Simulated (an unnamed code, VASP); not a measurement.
# K2RbCoF6 in two plane-wave programs, part 2 of 2

One calculation is typed for both programs; each brings its own data sets. How far apart do they land? The cell is taken from a series of runs on this material, whose earlier steps may have relaxed, scaled, displaced or heated it; both programs get it as it stands.

VASP 6.6.1 and the unnamed code.

So far: Set-up; VASP: G0W0 gap, PBE, DFT+U.

In doubt: one-shot GW on d or f shells is unsure, so the values of those runs are not to be relied on.

## 3. The unnamed code: G0W0 gap, PBE, DFT+U

Level of this step: the unnamed code beside VASP: G0W0 on Kohn-Sham DFT, plane waves, PBE, DFT+U (unnamed code).

The unnamed code runs on its PAW soft_1 files.

The same cell, functional and mesh now go to the unnamed code, which takes its cutoff from its data sets.

input.yaml

```yaml
crystal:
  lattice:
    - [0.0, 4.4773684629, 4.4773684629]
    - [4.4773684629, 0.0, 4.4773684629]
    - [4.4773684629, 4.4773684629, 0.0]
  atoms:
    - { symbol: K, position: [0.75, 0.75, 0.75] }
    - { symbol: K, position: [0.25, 0.25, 0.25] }
    - { symbol: Rb, position: [0.5, 0.5, 0.5] }
    - { symbol: Co, position: [0.0, 0.0, 0.0] }
    - { symbol: F, position: [0.791258, 0.208742, 0.208742] }
    - { symbol: F, position: [0.208742, 0.208742, 0.791258] }
    - { symbol: F, position: [0.208742, 0.791258, 0.791258] }
    - { symbol: F, position: [0.208742, 0.791258, 0.208742] }
    - { symbol: F, position: [0.791258, 0.208742, 0.791258] }
    - { symbol: F, position: [0.791258, 0.791258, 0.208742] }
kpoints:
  mp_grid: { grid: [2, 2, 2] }
hamiltonian:
  xc: pbe
  hubbard:
    projectors: ortho-atomic
    sites: [{ species: Co, l: d, u_eff: 2.0 }]
  pseudopotentials: { kind: paw, paw: { folder: soft_1 } }
scf:
  occupations: { method: fixed }
gw:
  n_empty_bands: 748
  ecut_chi: 150.0
  qp_bands: [v3, c3]
  qp_kpoints: band_edges
  screening: { model: contour_deformation }
```

Run with:

```sh
> dft run input.yaml --threads 2 --pin off --max-ram 92160MiB --backend cuda --events-out ev --progress --plain --runs-dir out --devices 1 --max-vram 13GiB
```

Numbers of over 12 decimals in the logs are rounded to 6 here.

What it wrote:

```text
GPUs: using 1 of 1 available (devices: 1).
Engine: dft, x86_64-unknown-linux-gnu
Pseudopotentials: kind: paw
Pseudopotential: K, paw, valence charge 9, recommended cutoff 420 eV (normal), soft_1/K.paw
Pseudopotential: Rb, paw, valence charge 9, recommended cutoff 420 eV (normal), soft_1/Rb.paw
Pseudopotential: Co, paw, valence charge 17, recommended cutoff 420 eV (normal), soft_1/Co.paw
Pseudopotential: F, paw, valence charge 7, recommended cutoff 420 eV (normal), soft_1/F.paw
Functional definition: PBE
  parameter kappa = 0.804
  parameter beta = 0.066725
  exchange = pbe_x(kappa = kappa, mu = beta*pi^2/3)
  correlation = pbe_c(beta = beta)
device memory: the entry about to start is reckoned to put 2.6 GiB on a device that reports 29.7 GiB free (of which the cap on the GPU budget leaves the run 13.0 GiB)
GPU FFT provider: cuFFT
GPU libraries: cuBLAS 13.8.2, cuFFT 12.4.0, cuSOLVER 12.3.4
Crystal: 10 atoms, lattice volume = 179.514 Å³
Basis set: ecut = 420 eV, 3479 PW (Γ)
Bands: 53, of which v1, the nominal top of the filled ones, is band 43 counted from 1 (42 counted from 0)
Symmetry: 48 space group operations
Space group: Fm-3m (ITA 225), of the structure as read, at distance tolerance 5.6e-5 Å
k-points: 3 of 8
Non-local potential: K, projectors of the file, l = 0: 3, l = 1: 2, l = 2: 2
Non-local potential: Rb, projectors of the file, l = 0: 3, l = 1: 2, l = 2: 2
Non-local potential: Co, projectors of the file, l = 0: 3, l = 1: 2, l = 2: 3, l = 3: 1
Non-local potential: F, projectors of the file, l = 0: 2, l = 1: 2, l = 2: 1
PAW form: soft (Blöchl's): semilocal exchange-correlation on the pseudo side does not see the compensation charge
PAW one-centre angular grid: K, 110 points (default); XC on 64 Gauss nodes
PAW one-centre angular grid: Rb, 110 points (default); XC on 64 Gauss nodes
PAW one-centre angular grid: Co, 590 points (default); XC on 64 Gauss nodes
PAW one-centre angular grid: F, 110 points (default); XC on 64 Gauss nodes
Initial density: superposition of atomic densities (chi_scale 0.1, normalization cell, long waves of neutral atoms under a Hubbard term (reshape's long-wave potential 0.03 eV rms, cloud 2.77 Å wide))
Initial wavefunctions: pseudopotential atomic-orbital guess
GPU buffer pool allocated for 91125 grid points (all kernels)
GPU transforms: local potential and band sums: pruned to the plane-wave sphere, on 45×45×45
Functional: x = pbe(κ = 0.804, μ = 0.219515), c = pbe(β = 0.066725)
SCF iter   1: F=—  HF=-16348.562799 eV  |F-HF|=—  |Δ(HF+E_count)|=         —  Δρ=3.32e-1  dr2=1.59e2  ethr=3.10e-3  ⟨swp⟩=4.0  Hψ=523  notcnv=0  defer=22
preconditioner: auto → Resta (q_TF=auto, 2.413 Å⁻¹)  ε∞=4.1  [insulator: Δε(μ)=0.000 eV  Ē_g=13.332 eV  n_scr=50 (ndim 8)  ℏωp=23.5 eV  f_vac=0.029  ε∞_Penn≈4.1]
SCF iter   2: F=—  HF=-16376.617175 eV  |F-HF|=—  |Δ(HF+E_count)|=    2.81e1  Δρ=5.81e-1  dr2=5.90e2  ethr=3.10e-3  ⟨swp⟩=5.0  Hψ=557  notcnv=0  defer=15  recentre
SCF iter   3: F=—  HF=-16326.671323 eV  |F-HF|=—  |Δ(HF+E_count)|=    4.99e1  Δρ=7.26e-2  dr2=8.37e0  ethr=3.10e-3  ⟨swp⟩=3.0  Hψ=460  notcnv=0  defer=21
SCF iter   4: F=—  HF=-16325.759123 eV  |F-HF|=—  |Δ(HF+E_count)|=   9.12e-1  Δρ=3.23e-2  dr2=1.46e0  ethr=3.10e-3  ⟨swp⟩=2.7  Hψ=276  notcnv=0  defer=24
SCF iter   5: F=—  HF=-16326.025952 eV  |F-HF|=—  |Δ(HF+E_count)|=   2.67e-1  Δρ=2.16e-2  dr2=6.83e-1  ethr=1.70e-3  ⟨swp⟩=2.0  Hψ=306  notcnv=0  defer=24
SCF iter   6: F=—  HF=-16325.972399 eV  |F-HF|=—  |Δ(HF+E_count)|=   5.36e-2  Δρ=7.79e-3  dr2=1.31e-1  ethr=7.94e-4  ⟨swp⟩=2.0  Hψ=158  notcnv=0  defer=24
SCF iter   7: F=—  HF=-16325.967039 eV  |F-HF|=—  |Δ(HF+E_count)|=   5.36e-3  Δρ=4.23e-3  dr2=3.84e-2  ethr=1.52e-4  ⟨swp⟩=2.0  Hψ=189  notcnv=0  defer=24
SCF iter   8: F=—  HF=-16325.961697 eV  |F-HF|=—  |Δ(HF+E_count)|=   5.34e-3  Δρ=1.59e-3  dr2=6.29e-3  ethr=4.47e-5  ⟨swp⟩=2.3  Hψ=160  notcnv=0  defer=24
SCF iter   9: F=—  HF=-16325.960278 eV  |F-HF|=—  |Δ(HF+E_count)|=   1.42e-3  Δρ=5.23e-4  dr2=3.59e-4  ethr=7.31e-6  ⟨swp⟩=2.3  Hψ=214  notcnv=0  defer=24
SCF iter  10: F=—  HF=-16325.960269 eV  |F-HF|=—  |Δ(HF+E_count)|=   9.24e-6  Δρ=2.72e-4  dr2=1.09e-4  ethr=4.17e-7  ⟨swp⟩=2.3  Hψ=243  notcnv=0  defer=24
SCF iter  11: F=—  HF=-16325.960265 eV  |F-HF|=—  |Δ(HF+E_count)|=   4.06e-6  Δρ=3.76e-5  dr2=2.41e-6  ethr=1.27e-7  ⟨swp⟩=2.0  Hψ=206  notcnv=0  defer=20
SCF iter  12: F=—  HF=-16325.960266 eV  |F-HF|=—  |Δ(HF+E_count)|=   1.17e-6  Δρ=1.73e-5  dr2=3.99e-7  ethr=2.80e-9  ⟨swp⟩=2.0  Hψ=206  notcnv=0  defer=16
SCF iter  13: F=-16325.960266 eV  HF=-16325.960266 eV  |F-HF|=3.29e-10  |Δ(HF+E_count)|=   3.07e-8  Δρ=3.29e-6  dr2=1.59e-8  ethr=1.16e-10  ⟨swp⟩=11.7  Hψ=741  notcnv=0
SCF 1 converged in 13 iterations: F = -16325.960266 eV  dr2 = 1.59e-8
  greatest PAW one-centre occupation: 1.000 electrons in one spin orbital (limit 2), on the Co atom at site 3 (counted from 0), in its partial waves of l = 0
device memory: the entry about to start is reckoned to put 3.2 GiB on a device that reports 29.7 GiB free (of which the cap on the GPU budget leaves the run 13.0 GiB)
NSCF: frozen V_eff on 3 k-points
the band table was solved once the SCF had ended and its energy, with any forces and stress, was formed, with the checks that follow a solve (451 applications of the Hamiltonian). They found nothing against the state; the energy, forces and stress were not computed again (output.eigenvalues in the input reference)
device memory: the entry about to start is reckoned to put 4.3 GiB on a device that reports 29.7 GiB free (of which the cap on the GPU budget leaves the run 13.0 GiB)
NSCF: frozen V_eff on 3 k-points
G₀W₀ screening: q 1/3
[... further progress lines ...]
device memory: the entry about to start is reckoned to put 1.1 GiB on a device that reports 32.8 GiB free (of which the cap on the GPU budget leaves the run 13.0 GiB)
NSCF: frozen V_eff on 1 k-points
device memory: the entry about to start is reckoned to put 1.1 GiB on a device that reports 32.8 GiB free (of which the cap on the GPU budget leaves the run 13.0 GiB)
NSCF: frozen V_eff on 1 k-points
SCF converged after 13 iterations
Free energy (F): -16325.960266 eV
Harris-Foulkes:  -16325.960266 eV  (|F-HF|=3.29e-10)
Internal energy: -16325.960266 eV  (E = F + TS)
E sigma→0 (E₀):  -16325.960266 eV
Fermi energy:    2.923371 eV
--- Per-component energies (eV) ---
  E_band       = -995.136313
  E_kinetic    = 2163.868238
  E_local      = -11186.852047  (includes V_loc(G=0)·N_el)
  E_nonlocal   = 1166.906140
  E_hartree    = 4558.796566
  E_xc         = -950.196088
  E_vxc        = -1172.305058  (∫ρ·V_xc dr)
  E_hubbard    = 0.847387  (on-site DFT+U / exact-exchange correction)
  E_vhub       = -5.472472  (the Hubbard potential's part of the band-sum identity)
  E_paw        = -6981.600864  (= ΣΔE_a)
  E_vpaw       = -1078.877475  (= ΣTr[D̂ρ^β])
  E_aug_tail   = 0.004106  (compensation charges beyond the density's cutoff)
  E_ewald      = -5097.733704
  E_smearing   = -0.000000  (= −TS)
  E_closure    = -0.000000  (closes the sum)
  Σ components = -16325.960266   (vs F -16325.960266, Δ=0.00e0)
--- Band table (eV) ---
  k-point 0: bands = [... 39 lower, 1.3491, 2.8170, 2.8170, 2.8170, 5.6121, 5.6121, 7.5014, 10.4810, ... 6 higher]
  k-point 1: bands = [... 39 lower, 1.2837, 2.8533, 2.8810, 2.8810, 5.7604, 5.7604, 9.3018, 9.5156, ... 6 higher]
  k-point 2: bands = [... 39 lower, 1.3410, 2.7745, 2.9234, 2.9234, 5.5526, 5.6199, 9.5763, 10.1090, ... 6 higher]
Occupation matrices written to <dir>
--- G₀W₀: contour deformation, 7 samples at zero and on the imaginary axis and 2 off it, 8 q-points, 748 empty bands' worth ---
  eigenvalues of the whole cell's RPA ε∞ on this k-mesh (on a slab, of 1 + 4πα/V) = 2.1571, 2.1571, 2.1571; static W/v taken at q = 0 is 0.463575
  bands read: the sum over 791 bands ends inside a degenerate multiplet in 2 slots, whose members it reads at an even weight; the widest, k=0: bands 791 to 793 (counted from 1) at 1/3 each
  gw.qp_kpoints: band_edges: 3 of 3 stored k-points solved, in 1 pass; an edge of the gap read off the rows below is read off those points alone
    ik  band        ε_KS         Σx   Σc(E_QP)       V_xc       Z   E_QP_lin       E_QP  E_QP is
     0    41      2.8170   -41.0553     7.5932   -32.7031  0.7160     2.0453     2.0581  root
     0    42      2.8170   -41.0553     7.5932   -32.7031  0.7160     2.0453     2.0581  root
     0    43      2.8170   -41.0553     7.5932   -32.7031  0.7160     2.0453     2.0581  root
     0    44      5.6121   -23.6341    -6.3070   -32.1791  0.7276     7.9424     7.8501  root
     0    45      5.6121   -23.6341    -6.3070   -32.1791  0.7276     7.9424     7.8501  root
     0    46      7.5014    -4.6376    -3.1348    -8.6817  0.8738     8.4178     8.4108  root
     1    41      2.8533   -41.1346     7.5894   -32.7848  0.7166     2.0803     2.0929  root
     1    42      2.8810   -41.2324     7.6006   -32.8613  0.7169     2.0977     2.1106  root
     1    43      2.8810   -41.2324     7.6006   -32.8613  0.7169     2.0977     2.1106  root
     1    44      5.7604   -24.0764    -6.2271   -32.5369  0.7251     8.0880     7.9937  root
     1    45      5.7604   -24.0764    -6.2271   -32.5369  0.7251     8.0880     7.9937  root
     1    46      9.3018    -6.0637    -3.0537   -10.2000  0.8595    10.3965    10.3843  root
     2    41      2.7745   -40.9362     7.5907   -32.6070  0.7152     2.0238     2.0360  root
     2    42      2.9234   -41.3300     7.5998   -32.9530  0.7176     2.1333     2.1463  root
     2    43      2.9234   -41.3300     7.5998   -32.9530  0.7176     2.1333     2.1463  root
     2    44      5.5526   -23.2190    -6.2944   -31.7266  0.7305     7.8545     7.7658  root
     2    45      5.6199   -23.7113    -6.3168   -32.2703  0.7271     7.9551     7.8621  root
     2    46      9.5763    -5.9711    -3.0270   -10.1758  0.8609    10.7680    10.7539  root
```

The job ended after 14 s (1 × NVIDIA H100 80GB HBM3 (shared by up to 6 runs) with 2 threads of AMD EPYC 7R13 (Zen 3), shared host; peak memory 1.6 GiB).

## 4. Side by side

Known differences besides the potentials themselves: U acts on the PAW sphere in VASP and on atomic orbitals in the unnamed code, so only states and trends compare; fixed occupations in the unnamed code, narrow Gaussian smearing in VASP; the cutoff is 420 eV in the unnamed code and 520 eV in VASP; the unnamed code integrates over frequency by contour deformation, VASP on a grid of NOMEGA points; the unnamed code's G0W0 levels solve the quasiparticle equation, VASP's are linearised. Total energies have different zeros and are not compared.

Both answers:

```tsv
quantity	unnamed code	VASP	difference
G0W0 gap on the mesh (eV)	5.62	6.01	-0.39
Kohn-Sham gap under it (eV)	2.63	2.60	+0.03
```

## 5. What came out

* difference in G0W0 gap on the mesh (G0W0 gap, PBE, DFT+U): -0.39 eV

In words: The difference in G0W0 gap on the mesh is -0.39 eV (G0W0 gap, PBE, DFT+U). Part of the difference in the G0W0 gap can come from VASP's linearised levels. How closely two codes agree says nothing of how well the functional describes the real material.

## Rerun on a finer frequency grid

The main run discussed here is from an earlier part, so its input isn't shown above.

One setting of VASP's G0W0 run needs a second look, although the log doesn't warn of it: the frequency grid. NOMEGA = 64 has to cover frequencies up to 263 eV, and near 10 eV its points are 1.04 eV apart. A coarse grid also brings a wide broadening, because the default CSHIFT goes as OMEGAMAX/NOMEGA, and that shifts the quasiparticle levels.

The cure is more frequencies, with the end of the grid's dense part (OMEGAMAX) set by hand. CSHIFT is fixed as well, or the broadening would change with every grid. After a fresh ground state and empty bands, the GW step runs with these changes:

```diff
-NBANDS = 791
+NBANDS = 792
-NOMEGA = 64
+NOMEGA = 3072
+MAXMEM = 1400
+OMEGAMAX = 30
+CSHIFT = 0.2
```

MAXMEM only caps each rank's memory. NBANDS is rounded up to a multiple of the ranks. Started by `mpirun -np 24 vasp_std`, it gives these band edges in OUTCAR:

```text
 k-point   3 :       0.5000    0.5000    0.0000
  band No.  KS-energies  QP-energies   sigma(KS)   V_xc(KS)     V^pw_x(r,r')   Z            occupation Imag(sigma)
    ...
     43       0.5734      -0.3174     -29.9661     -28.7104     -37.2354       0.7094       2.0000       0.0621
     44       3.1731       5.3998     -23.7848     -26.8545     -18.3259       0.7254       0.0000      -0.0641
```

All runs of the test:

| run | NOMEGA | OMEGAMAX (eV) | CSHIFT (eV) | spacing near 10 eV (eV) | gap (eV) |
| --- | --- | --- | --- | --- | --- |
| first run | 64 | default | default | 1.04 | 6.008 |
| the same again | 64 | default | default | 1.04 | 6.007 |
| test | 768 | 30 | 0.4 | 0.07 | 5.728 |
| test | 768 | 30 | 0.2 | 0.07 | 5.762 |
| test | 1536 | 30 | 0.2 | 0.04 | 5.724 |
| rerun | 3072 | 30 | 0.2 | 0.02 | 5.717 |

Doubling the grid from 1536 to 3072 points moves the gap by 7 meV. Halving the broadening from 0.4 to 0.2 eV moves it by 34 meV. That leaves about 0.04 eV of doubt from the frequency integration. The first run was on 1 × NVIDIA H100 80GB HBM3 (shared with other runs) with 1 MPI rank × 3 threads of AMD EPYC 7R13 (Zen 3), shared host. The new runs used another build of VASP 6.6.1, on 24 MPI ranks of AMD EPYC (Zen 3) in a virtual machine, shared host.

The quasiparticle gap on this mesh is 5.72 eV, not 6.01 eV: the first grid put it 0.29 eV (5 %) too high. The GW correction to the starting gap is +3.12 eV in place of +3.41 eV. Any other number that rests on VASP's first quasiparticle levels is still that of the coarse grid. Convergence in the bands, the response cutoff and the k mesh is a separate matter, which this test doesn't settle.

Beside the unnamed code, whose run is unchanged:

| quantity (eV) | unnamed code | VASP, first | VASP, rerun | difference, first | difference, rerun |
| --- | --- | --- | --- | --- | --- |
| G0W0 gap | 5.62 | 6.01 | 5.72 | -0.39 | -0.10 |

The two programs' G0W0 gaps were 0.39 eV apart, and now are 0.10 eV apart. Most of the first difference came from VASP's frequency grid.

[Lines on the potential files, build, host, timing and source positions are cut from VASP's logs without a mark.]

[Logs are printed without paths, hosts, clocks, repeated set-up lines and the standing remarks that a program may print on its own settings, such as how far it seeks lower states.]

[Hosts, paths, dates, database ids (printed as entryN), source tags and the programs' standing remarks are cut or masked in the printed files.]
